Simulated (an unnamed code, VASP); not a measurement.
# Al: VASP beside the unnamed code, part 2 of 2

Aim: how closely do two programs agree when they are given the same cell, functional and k mesh? Of the first pair: The structure shown is the start of the unnamed-code relaxation below; VASP solves that cell, so the two are compared at the walk's first step.

VASP 6.6.1 and the unnamed code.

So far. Step 3 (VASP: single point, LDA, start cell): The run ends at a pressure of 0.02 GPa, with forces up to 0.067 eV/Å.

## 5. The unnamed code: zone-centre phonons, LDA

Level of this step: the unnamed code beside VASP: Kohn-Sham DFT, plane waves, LDA (unnamed code).

Second derivatives magnify differences that forces hide, and they need a tight electronic threshold.

The cell is taken from a series of runs on this material, whose earlier steps may have relaxed, scaled, displaced or heated it; both programs get it as it stands.

Input file input.yaml:

```yaml
crystal:
  lattice:
    - [2.7621451829, 2.7912e-06, 0.0]
    - [-1.3810750087, 2.3920865017, 0.0]
    - [0.0, 0.0, 42.460003127]
  atoms:
    - { symbol: Al, position: [0.0, 0.0, 0.1516320482] }
    - { symbol: Al, position: [0.3333333333, 0.6666666667, 0.2075555324] }
    - { symbol: Al, position: [0.6666666667, 0.3333333333, 0.262953113] }
    - { symbol: Al, position: [0.0, 0.0, 0.3183506936] }
    - { symbol: Al, position: [0.3333333333, 0.6666666667, 0.3742741778] }
  periodic: [true, true, false]
kpoints:
  mp_grid: { grid: [18, 18, 1] }
hamiltonian:
  xc: lda
  pseudopotentials: { kind: paw, paw: { folder: soft_1 }, xc_functional: pbe }
scf:
  occupations: { method: methfessel_paxton, width: 0.2 }
output:
  eigenvalues: true
phonons:
  method: dfpt
```

Command:

```
dft run input.yaml --threads 4 --pin off --max-ram 16384MiB --backend cpu --events-out ev --progress --plain --runs-dir out
```

Numbers of over 12 decimals in the logs are rounded to 6 here.

Output:

```text
[...]
ASR residual: 1.485e-5 → 0.000e0 eV/Å²; symmetrization residual: 8.977e-6 eV/Å²
  The last average, over the group as it would stand without the narrowing to the FFT grids, took up to 2.521e-6 eV/Å² of the zone centre's force constants
  ASR residual per site (eV/Å²): 1.10e-5 5.06e-6 1.16e-5 2.10e-6 1.48e-5
  Γ frequencies (cm⁻¹): 0.00 0.00 0.00 42.25 42.25 81.87 81.87 96.04 111.67 111.67 130.54 130.54 172.63 258.07 302.69
  non-analytic LO–TO correction: not included (Born effective charges unavailable; polar crystals: no LO–TO splitting at Γ)
[key lines of the parts left out:]
SCF converged after 9 iterations
Free energy (F): -2563.564585 eV
Fermi energy:    -4.234301 eV
```

It took 71 s on 4 threads of Arm Neoverse V1, shared host; peak memory 1.4 GiB.

## 6. VASP: zone-centre phonons, LDA

The same cell, functional (in two slightly different forms), mesh and smearing now go to VASP, with its own data sets.

Input file INCAR:

```
SYSTEM = Al
PREC = Accurate
ENCUT = 500
EDIFF = 1E-08
NELM = 120
ISMEAR = 1
SIGMA = 0.2
LREAL = .FALSE.
ALGO = Normal
GGA = CA
NBANDS = 13
LORBIT = 11
LWAVE = .FALSE.
LCHARG = .FALSE.
ISIF = 2
LDIPOL = .TRUE.
IDIPOL = 3
DIPOL = 0.5 0.5 0.263
LVHAR = .TRUE.
IBRION = 8
LASPH = .TRUE.
GGA_COMPAT = .FALSE.
NELMDL = -8
KPAR = 2
```

Input file POSCAR:

```
Al
1.0
    2.7621451829      0.0000027912      0.0000000000
   -1.3810750087      2.3920865017      0.0000000000
    0.0000000000      0.0000000000     42.4600031270
Al
5
Direct
    0.0000000000      0.0000000000      0.1516320482
    0.3333333333      0.6666666667      0.2075555324
    0.6666666667      0.3333333333      0.2629531130
    0.0000000000      0.0000000000      0.3183506936
    0.3333333333      0.6666666667      0.3742741778
```

Input file KPOINTS:

```
Automatic mesh
0
Gamma
18 18 1
0 0 0
```

Potentials, in the order of the species: Al (LDA family, release 64).

Command:

```
mpirun -np 2 vasp_std
```

Output:

```text
[... set-up lines as in an earlier step ...]
 entering main loop
       N       E                     dE             d eps       ncg     rms          rms(c)
DAV:   1     0.551313419567E+02    0.55131E+02   -0.44553E+03   978   0.739E+02
DAV:   2    -0.182215245465E+02   -0.73353E+02   -0.64175E+02  1437   0.133E+02
DAV:   3    -0.208280207964E+02   -0.26065E+01   -0.25417E+01  1285   0.258E+01
DAV:   4    -0.209055314383E+02   -0.77511E-01   -0.77375E-01  1400   0.596E+00
[...]
DAV:  28    -0.201349260469E+02   -0.32551E-07   -0.12050E-10   771   0.751E-05    0.295E-05
DAV:  29    -0.201349261121E+02   -0.65200E-07   -0.22502E-10   742   0.632E-05    0.331E-05
DAV:  30    -0.201349261166E+02   -0.44691E-08    0.34216E-11   671   0.303E-05
   1 F= -.20134926E+02 E0= -.20134933E+02  d E =0.195887E-04
 Linear response reoptimize wavefunctions to high precision
DAV:   1    -0.201349261370E+02   -0.20454E-07   -0.19725E-11   792   0.376E-05
DAV:   2    -0.201349261370E+02   -0.12733E-10    0.53956E-11   666   0.138E-05
 Linear response DOF=           6
 Linear response progress:
[...]
RMM:   6    -0.290704163529E-02   -0.88216E-06   -0.25272E-08  4236   0.610E-04    0.261E-04
RMM:   7    -0.290734851578E-02   -0.30688E-06   -0.64581E-09  4239   0.249E-04    0.423E-05
RMM:   8    -0.290735628632E-02   -0.77705E-08    0.12652E-09  4394   0.701E-05    0.224E-05
 first order change of Fermi-energy   0.30770E-03
 force on displaced ion       3 direction 1 :  -1.103  -0.000   0.000
 Linear response progress:
  Degree of freedom:   6/  6
       N       E                     dE             d eps       ncg     rms          rms(c)
RMM:   1    -0.570910791907E-01   -0.57091E-01    0.49598E-01  2744   0.186E+00
RMM:   2    -0.418201491866E-01    0.15271E-01   -0.11912E-02  1671   0.638E-01    0.337E-01
RMM:   3    -0.963458989263E+00   -0.92164E+00   -0.11535E-01  1998   0.591E-01    0.222E+00
RMM:   4    -0.213708526482E-01    0.94209E+00   -0.86387E-02  1935   0.477E-01    0.344E-02
[...]
RMM:  19    -0.212992846037E-01   -0.14263E-07   -0.42277E-09  1865   0.156E-05    0.325E-06
RMM:  20    -0.212992642655E-01    0.20338E-07   -0.29274E-09  1741   0.103E-05    0.282E-06
RMM:  21    -0.212992612789E-01    0.29867E-08   -0.19238E-09  1617   0.356E-06    0.230E-06
 first order change of Fermi-energy   0.26367E-01
 force on displaced ion       3 direction 3 :  -0.000  -0.000  -4.628
 Linear response finished
```

OUTCAR, selected parts (step 6):

```text
  Total        0.0545427      0.0545427      0.0292463      0.0000000     -0.0000000      0.0000000
[...]
0.00000      0.00000      6.43830        -0.000000      0.000000     -0.003263
     -0.00000      1.59473      8.81281         0.000000      0.000000     -0.000526
      1.38107      0.79736     11.16499        -0.000000      0.000000     -0.000000
      0.00000      0.00000     13.51717        -0.000000      0.000000      0.000526
     -0.00000      1.59473     15.89168         0.000000     -0.000000      0.003263
 -----------------------------------------------------------------------------------
    total drift:                               -0.000000      0.000000      0.000004

[... 1 part as in an earlier step ...]
```

## 7. Side by side

What differs besides the data sets and the points named for the pairs above, as far as they apply: the cutoff is 420 eV in the unnamed code and 500 eV in VASP. Total energies have different zeros and are not compared.

Compared:

```csv
quantity,unnamed code,VASP,difference
optical mode 1 to 2 (cm⁻¹),42.2,42.5,-0.3
optical mode 3 to 4 (cm⁻¹),81.9,82.3,-0.53 %
optical mode 5 (cm⁻¹),96.0,96.8,-0.81 %
optical mode 6 to 7 (cm⁻¹),111.7,112.0,-0.27 %
optical mode 8 to 9 (cm⁻¹),130.5,130.8,-0.23 %
optical mode 10 (cm⁻¹),172.6,173.4,-0.44 %
optical mode 11 (cm⁻¹),258.1,259.3,-0.49 %
optical mode 12 (cm⁻¹),302.7,303.8,-0.36 %
```

Modes are paired by rising frequency, not by their patterns, so a pair may set unlike modes beside each other; they are those without the splitting of longitudinal modes. With vacuum in the cell, a pressure given here is an average over mostly empty space and none of the material.

## 8. Outcome

| Item | Value |
| --- | --- |
| r.m.s. force difference (single point, LDA, start cell) | 1.3 meV/Å |
| r.m.s. difference of the optical zone-centre modes, each program's sorted by frequency (zone-centre phonons, LDA) | 0.64 cm⁻¹ |
| difference in optical mode 5 (zone-centre phonons, LDA) | -0.8 % |

In words: The r.m.s. force difference is 1.3 meV/Å (single point, LDA, start cell), within the 12 meV/Å picked in this series as the mark of a large difference. Among the rows given in per cent, the largest difference of the zone-centre phonons, LDA pair is in optical mode 5, -0.8 %. 1 further run of this series is not shown here. Such differences can come from data sets, numerical settings and the points named under the comparisons, not from the functional's error against experiment.

## A check: the dipole correction in a response run

The input of VASP's phonon run in step 6 combines linear response (IBRION = 8) with the dipole correction (LDIPOL). VASP doesn't warn of that, but in this version the combination can spoil the modes that move atoms along the normal.

The rerun leaves the dipole correction out. Changes to INCAR:

```diff
-LDIPOL = .TRUE.
-IDIPOL = 3
-DIPOL = 0.5 0.5 0.263
-LVHAR = .TRUE.
-KPAR = 2
+KPAR = 8
```

KPAR shares the k points among the ranks. The runs side by side:

| run | LDIPOL |
| --- | --- |
| first run | on |
| rerun | off |
| finite displacements | on |

The modes in cm⁻¹, with imaginary ones negative and each column sorted, so that a row need not be the same vibration throughout:

| no. | first run | rerun | finite displacements | unnamed code, unchanged |
| --- | --- | --- | --- | --- |
| 1 | -1.8 | -0.4 | -0.1 | 0.0 |
| 2 | -0.4 | -0.4 | -0.1 | 0.0 |
| 3 | -0.4 | -0.1 | 0.0 | 0.0 |
| 4 | 42.5 | 42.5 | 42.6 | 42.2 |
| 5 | 42.5 | 42.5 | 42.6 | 42.2 |
| 6 | 82.3 | 82.3 | 82.1 | 81.9 |
| 7 | 82.3 | 82.3 | 82.1 | 81.9 |
| 8 | 96.8 | 96.8 | 96.8 | 96.0 |
| 9 | 112.0 | 112.0 | 112.0 | 111.7 |
| 10 | 112.0 | 112.0 | 112.0 | 111.7 |
| 11 | 130.8 | 130.9 | 130.8 | 130.5 |
| 12 | 130.8 | 130.9 | 130.8 | 130.5 |
| 13 | 173.4 | 173.4 | 173.4 | 172.6 |
| 14 | 259.3 | 259.3 | 259.0 | 258.1 |
| 15 | 303.8 | 303.8 | 303.9 | 302.7 |

Finite displacements (IBRION = 6) are an independent check, and do work with the dipole correction. Row by row, the rerun and that check differ by at most 0.4 cm⁻¹. The first run was on 2 MPI ranks of Intel Xeon Platinum 8375C at 2.90GHz (Ice Lake), shared host. The new runs used another build of VASP 6.6.1, on 8 MPI ranks of AMD EPYC (Zen 4) in a virtual machine, shared host.

Row by row, the first run and the rerun differ by at most 1.4 cm⁻¹. Row by row, the rerun and the unnamed code differ by at most 1.3 cm⁻¹. The other numbers above are still those of the first settings.

[Lines on the potential files, build, host, timing and source positions are cut from VASP's logs without a mark.]

[Logs are printed without paths, hosts, clocks, repeated set-up lines and the standing remarks that a program may print on its own settings, such as how far it seeks lower states.]

[Hosts, paths, dates, database ids (printed as entryN), source tags and the programs' standing remarks are cut or masked in the printed files.]
